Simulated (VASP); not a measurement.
# CsEu3 (Fm-3m) in VASP: single point with PBE

Aim: the single point of CsEu3 with PBE.

All numbers are computed with VASP 6.6.1; they aren't measurements. Logs are shortened: lines on timing, memory, paths and dates and some standing lists are left out, and cuts for length are marked.

## 1. The cell of the first run

The structure is cubic, space group Fm-3m (No. 225). Conventional cell: a = 9.693 Å, b = 9.693 Å, c = 9.693 Å, α = 90.00°, β = 90.00°, γ = 90.00°. Within 5.5 Å of Cs (site symmetry m-3m) lie 14 Eu at 4.20 to 4.85 Å. Eu (site symmetry -43m) has 4 Cs at 4.20 Å and 10 Eu at 4.20 to 4.85 Å within 5.5 Å. Within 5.5 Å of Eu (site symmetry m-3m) lie 8 Eu at 4.20 Å and 6 Cs at 4.85 Å.

## 2. Single point, PBE, collinear spin, ferromagnetic start

INCAR reads:

```
PREC = Accurate
ENCUT = 520
EDIFF = 1E-6
ISMEAR = -1
SIGMA = 0.1
LREAL = F
LASPH = T
NELM = 150
ALGO = Normal
ISIF = 2
LWAVE = F
LCHARG = T
ISPIN = 2
MAGMOM = 0 9.1 9.1 9.1
LORBIT = 11
LMAXMIX = 6
GGA = PE
LELF = T
LVHAR = T
NBANDS = 42
```

KPOINTS reads:

```
Automatic mesh
0
Gamma
  4 4 4
```

POSCAR reads:

```
CsEu3
1.0
    0.0000000000      4.8467185522      4.8467185522
    4.8467185522      0.0000000000      4.8467185522
    4.8467185522      4.8467185522      0.0000000000
Cs Eu
1 3
Direct
    0.0000000000      0.0000000000      0.0000000000
    0.2500000000      0.2500000000      0.2500000000
    0.7500000000      0.7500000000      0.7500000000
    0.5000000000      0.5000000000      0.5000000000
```

Potentials or basis: VASP PAW PBE potentials, release 64 (Cs_sv, Eu).

Launch:

```sh
> cat potpaw_PBE.64/Cs_sv/POTCAR potpaw_PBE.64/Eu/POTCAR > POTCAR
> mpirun -np 1 vasp_std > vasp.out
```

OUTCAR:

```text
PREC = Accurate
   ENCUT = 520
   EDIFF = 1E-6
   ISMEAR = -1
   LREAL = F
   LASPH = T
   NELM = 150
   ISIF = 2
   ISPIN = 2
   LORBIT = 11
   GGA = PE

 ion  position               nearest neighbor table
   1  0.000  0.000  0.000-
   2  0.250  0.250  0.250-
   3  0.750  0.750  0.750-
   4  0.500  0.500  0.500-

  LATTYP: Found a face centered cubic cell.
 ALAT       =     9.6934371044

  Lattice vectors:

 A1 = (   0.0000000000,   4.8467185522,   4.8467185522)
 A2 = (   4.8467185522,   0.0000000000,   4.8467185522)
 A3 = (   4.8467185522,   4.8467185522,   0.0000000000)

Analysis of symmetry for initial positions (statically):
=====================================================================
 Subroutine PRICEL returns:
 Original cell was already a primitive cell.

 Routine SETGRP: Setting up the symmetry group for a
 face centered cubic supercell.

 Subroutine GETGRP returns: Found 48 space group operations
 (whereof 48 operations were pure point group operations)
 out of a pool of 48 trial point group operations.

The static configuration has the point symmetry O_h .

Analysis of symmetry for dynamics (positions and initial velocities):
=====================================================================
 Subroutine PRICEL returns:
 Original cell was already a primitive cell.

 Routine SETGRP: Setting up the symmetry group for a
 face centered cubic supercell.

 Subroutine GETGRP returns: Found 48 space group operations
 (whereof 48 operations were pure point group operations)
 out of a pool of 48 trial point group operations.

The dynamic configuration has the point symmetry O_h .

Analysis of structural, dynamic, and magnetic symmetry:
=====================================================================
 Subroutine PRICEL returns:
 Original cell was already a primitive cell.

 Routine SETGRP: Setting up the symmetry group for a
 face centered cubic supercell.

 Subroutine GETGRP returns: Found 48 space group operations
 (whereof 48 operations were pure point group operations)
 out of a pool of 48 trial point group operations.

The overall configuration has the point symmetry O_h .

 Subroutine INISYM returns: Found 48 space group operations
 (whereof 48 operations are pure point group operations),
 and found     1 'primitive' translations

----------------------------------------------------------------------------------------

                                     Primitive cell

  volume of cell :     227.7054

  direct lattice vectors                    reciprocal lattice vectors
     0.000000000  4.846718552  4.846718552    -0.103162582  0.103162582  0.103162582
     4.846718552  0.000000000  4.846718552     0.103162582 -0.103162582  0.103162582
     4.846718552  4.846718552  0.000000000     0.103162582  0.103162582 -0.103162582

  length of vectors
     6.854295110  6.854295110  6.854295110     0.178682833  0.178682833  0.178682833

  position of ions in fractional coordinates (direct lattice)
     0.000000000  0.000000000  0.000000000
     0.250000000  0.250000000  0.250000000
     0.750000000  0.750000000  0.750000000
     0.500000000  0.500000000  0.500000000

  ion indices of the primitive-cell ions
   primitive index   ion index
                 1           1
                 2           2
                 3           3
                 4           4

----------------------------------------------------------------------------------------

 KPOINTS: Automatic mesh

Automatic generation of k-mesh.
 Grid dimensions read from file:
 generate k-points for:    4    4    4

 Generating k-lattice:

  Cartesian coordinates                     Fractional coordinates (reciprocal lattice)
    -0.025790645  0.025790645  0.025790645     0.250000000  0.000000000  0.000000000
     0.025790645 -0.025790645  0.025790645     0.000000000  0.250000000  0.000000000
     0.025790645  0.025790645 -0.025790645     0.000000000  0.000000000  0.250000000

  Length of vectors
     0.044670708  0.044670708  0.044670708

  Shift w.r.t. Gamma in fractional coordinates (k-lattice)
     0.000000000  0.000000000  0.000000000

 Subroutine IBZKPT returns following result:
 ===========================================

 Found      8 irreducible k-points:

 Following reciprocal coordinates:
            Coordinates               Weight
  0.000000  0.000000  0.000000      1.000000
  0.250000  0.000000  0.000000      8.000000
  0.500000  0.000000  0.000000      4.000000
  0.250000  0.250000  0.000000      6.000000
  0.500000  0.250000  0.000000     24.000000
 -0.250000  0.250000  0.000000     12.000000
  0.500000  0.500000  0.000000      3.000000
 -0.250000  0.500000  0.250000      6.000000
   k-points           NKPTS =      8   k-points in BZ     NKDIM =      8   number of bands    NBANDS=     42
   number of dos      NEDOS =    301   number of ions     NIONS =      4
   total plane-waves  NPLWV = 157464
   dimension x,y,z NGX =    54 NGY =   54 NGZ =   54
   dimension x,y,z NGXF=   108 NGYF=  108 NGZF=  108
   ions per type =               1   3
   NGX,Y,Z   is equivalent  to a cutoff of  13.10, 13.10, 13.10 a.u.
   NGXF,Y,Z  is equivalent  to a cutoff of  26.19, 26.19, 26.19 a.u.
 SYSTEM =  unknown system
   PREC   = accura    normal or accurate (medium, high low for compatibility)
   ISTART =      0    job   : 0-new  1-cont  2-samecut
   ICHARG =      2    charge: 1-file 2-atom 10-const
   ISPIN  =      2    spin polarized calculation?
   LNONCOLLINEAR =      F non collinear calculations
   LSORBIT =      F    spin-orbit coupling
   LASPH  =      T    aspherical Exc in radial PAW
   ENCUT  =  520.0 eV  38.22 Ry    6.18 a.u.  12.74 12.74 12.74*2*pi/ulx,y,z
   NELM   =    150;   NELMIN=  2; NELMDL= -5     # of ELM steps
   EDIFF  = 0.1E-05   stopping-criterion for ELM
   LREAL  =      F    real-space projection
   EDIFFG = 0.1E-04   stopping-criterion for IOM
   NSW    =      0    number of steps for IOM
   IBRION =     -1    ionic relax: 0-MD 1-quasi-New 2-CG
   NFREE  =      0    steps in history (QN), initial steepest desc. (CG)
   ISIF   =      2    stress and relaxation
   ISYM   =      2    0-nonsym 1-usesym 2-fastsym
   POTIM  = 0.5000    time-step for ionic-motion
   TEBEG  =    0.0;   TEEND  =   0.0 temperature during run
   PSTRESS=    0.0 pullay stress
   NELECT =      60.0000    total number of electrons
   NUPDOWN=      -1.0000    fix difference up-down
   EMIN   =  10.00;   EMAX   =-10.00  energy-range for DOS
   EFERMI =   0.00;   METHOD = LEGACY
   ISMEAR =    -1;   SIGMA  =   0.10  broadening in eV -4-tet -1-fermi 0-gaus
   EFERMI_NEDOS =   21; number of points for ismear=-14 and -15
   IALGO  =     38    algorithm
   IMIX   =      4    mixing-type and parameters
     AMIX     =   0.40;   BMIX     =  1.00
     AMIX_MAG =   1.60;   BMIX_MAG =  1.00
  volume/ion in A,a.u.               =      56.93       384.16
  Fermi-wavevector in a.u.,A,eV,Ry     =   1.049544  1.983351 14.987406  1.101543
  Thomas-Fermi vector in A             =   2.184511
   LORBIT       =     11    0 simple, 1 ext, 2 COOP (PROOUT), +10 PAW based schemes
   GGA     = PE    functional components
   LHFCALC =     F    Hartree Fock is set to
   AEXX    =    0.0000 exact exchange contribution
   IVDW    =     0    specifies the selected vdW correction
   LEPSILON=     F    determine dielectric tensor
   LRPA    =     F    only Hartree local field effects (RPA)
 spin polarized calculation
  energy-cutoff  :      520.00
  volume of cell :      227.71
 maximum number of plane-waves:      6183
 NGX is ok and might be reduce to    54
   NGX = 25   NGY = 25   NGZ = 25

 number of electron      60.0000010 magnetization      22.3695357

 Free energy of the ion-electron system (eV)
  ---------------------------------------------------
  ext. energy  EPLUGINS =         0.00000000
  ---------------------------------------------------
  free energy    TOTEN  =       -34.08146758 eV

  energy without entropy =      -33.89409582  energy(sigma->0) =      -33.98778170

 E-fermi :   1.4645     XC(G=0):  -7.6523

 val. band max:        1.4422301556   @ k =   0.5000   0.0000   0.0000
 cond. band min:       1.4899833276   @ k =   0.5000   0.0000   0.0000
 fundamental gap:      0.0477531720
 Fermi energy:         1.4645205141

 spin component 1

 k-point     1 :       0.0000    0.0000    0.0000
  band No.  band energies     occupation
      1     -40.5699      1.00000
      2     -40.5682      1.00000
      3     -40.4959      1.00000
      4     -21.2886      1.00000
      5     -19.3868      1.00000
      6     -19.3868      1.00000
[... 34 lines left out ...]
     41       1.5906      0.22083
     42       1.5906      0.22083
[... 273 lines left out ...]
      1     -40.5688      1.00000
      2     -40.5688      1.00000
      3     -40.4962      1.00000
      4     -21.2901      1.00000
      5     -19.4127      1.00000
      6     -19.3933      1.00000
[... 34 lines left out ...]
     41       0.9488      0.99427
     42       1.8000      0.03375
 Fermi energy:         1.4645205141

 spin component 2

 k-point     1 :       0.0000    0.0000    0.0000
  band No.  band energies     occupation
      1     -37.3913      1.00000
      2     -37.3887      1.00000
      3     -37.3258      1.00000
      4     -21.2634      1.00000
      5     -17.0719      1.00000
      6     -17.0719      1.00000
[... 34 lines left out ...]
     41       5.6880      0.00000
     42       5.6943      0.00000
[... 274 lines left out ...]
      2     -37.3896      1.00000
      3     -37.3266      1.00000
      4     -21.2640      1.00000
      5     -17.1108      1.00000
      6     -17.0818      1.00000
[... 34 lines left out ...]
     41       5.7027      0.00000
     42       5.7029      0.00000

------------------------ aborting loop because EDIFF is reached ----------------------------------------

  FORCE on cell =-STRESS in cart. coord.  units (eV):
  Direction    XX          YY          ZZ          XY          YZ          ZX
  --------------------------------------------------------------------------------------
  -------------------------------------------------------------------------------------
  Total       -0.8205577     -0.8205577     -0.8205577     -0.0000000      0.0000000     -0.0000000
  in kB       -5.7735947     -5.7735947     -5.7735947     -0.0000000      0.0000000     -0.0000000
  external PRESSURE =      -5.7735947 kB  Pullay stress =       0.0000000 kB

 VOLUME and BASIS-vectors are now :
 -----------------------------------------------------------------------------
  energy-cutoff  :      520.00
  volume of cell :      227.71
      direct lattice vectors                 reciprocal lattice vectors
     0.000000000  4.846718552  4.846718552    -0.103162582  0.103162582  0.103162582
     4.846718552  0.000000000  4.846718552     0.103162582 -0.103162582  0.103162582
     4.846718552  4.846718552  0.000000000     0.103162582  0.103162582 -0.103162582

 POSITION                                       TOTAL-FORCE (eV/Angst)
 -----------------------------------------------------------------------------------
      0.00000      0.00000      0.00000         0.000000      0.000000      0.000000
      2.42336      2.42336      2.42336        -0.000000      0.000000      0.000000
      7.27008      7.27008      7.27008        -0.000000     -0.000000     -0.000000
      4.84672      4.84672      4.84672         0.000000      0.000000      0.000000
 -----------------------------------------------------------------------------------
    total drift:                                0.000000      0.000000      0.000000

  FREE ENERGIE OF THE ION-ELECTRON SYSTEM (eV)
  ---------------------------------------------------
  free  energy   TOTEN  =       -34.0814675792 eV

  energy  without entropy=      -33.8940958216  energy(sigma->0) =      -33.98778170

 total charge

# of ion       s       p       d       f       tot
--------------------------------------------------
    1        1.856   4.642   0.065   0.000   6.562
    2        2.086   5.720   0.184   6.739  14.728
    3        2.086   5.720   0.184   6.739  14.728
    4        2.082   5.725   0.192   6.718  14.718
--------------------------------------------------
tot          8.109  21.807   0.625  20.195  50.736

 magnetization (x)

# of ion       s       p       d       f       tot
--------------------------------------------------
    1        0.009   0.008   0.013   0.000   0.030
    2       -0.003  -0.103   0.112   6.737   6.743
    3       -0.003  -0.103   0.112   6.737   6.743
    4       -0.003  -0.103   0.114   6.718   6.725
--------------------------------------------------
tot         -0.000  -0.302   0.351  20.192  20.241
```

Wall time 18 min (1 thread of Intel Xeon 6975P-C (Granite Rapids), shared host); peak memory 0.57 GiB.

Results:

```yaml
Free_energy: -34.0815 eV
Pressure: -0.6 GPa
Net_moment: 22.37 μB per cell
Site_moments: Cs +0.03; Eu +6.74, +6.72 (equal values listed once) μB
Valence_electrons_inside_the_program's_atomic_spheres: Cs 6.56; Eu 14.73, 14.72 (equal values listed once)
```

Caveat: the highest band isn't always empty, so the run may have too few bands; spin-orbit coupling is left out, which moves the levels of the heavy elements; semilocal functionals describe open f shells poorly, which spoils levels, moments and volumes. The state reached can hang on the start; a lower one may exist.

Checking the settings:

The output of the VASP run above holds a warning:

```
Your highest band is occupied at some k-points! Unless you are
performing a calculation for an insulator or semiconductor, without
unoccupied bands, you have included TOO FEW BANDS!! Please increase
the parameter NBANDS in file INCAR to ensure that the highest band
is unoccupied at all k-points. It is always recommended to include
a few unoccupied bands to accelerate the convergence of
molecular-dynamics runs (even for insulators or semiconductors),
since the presence of unoccupied bands improves wavefunction
prediction and helps to suppress 'band-crossings'.
```

With 42 bands the highest one wasn't always empty. A run without an empty band can't tell whether further states should be occupied, and if they should, its results are off.

The run was repeated with this line in the INCAR, all else as before:

```
NBANDS = 59
```

The warning no longer appears.

|  | first run | second run |
| --- | --- | --- |
| energy per atom, σ → 0 (eV) | -8.4969 | -8.4944 |
| pressure (GPa) | -0.58 | -0.64 |
| size of the cell's net moment (μB) | 22.37 | 22.54 |

With the change the net moment rises by 0.17 μB and the energy per atom rises by 0.0025 eV. As far as this setting goes, the second run's values are the better ones. The other settings and the input cell are as before, and weren't tested.

Both runs used VASP 6.6.1, the later one in a build with local bug fixes that don't change this comparison. The second took 15 min on one core of an Intel Xeon Platinum 8259CL, on a shared host.
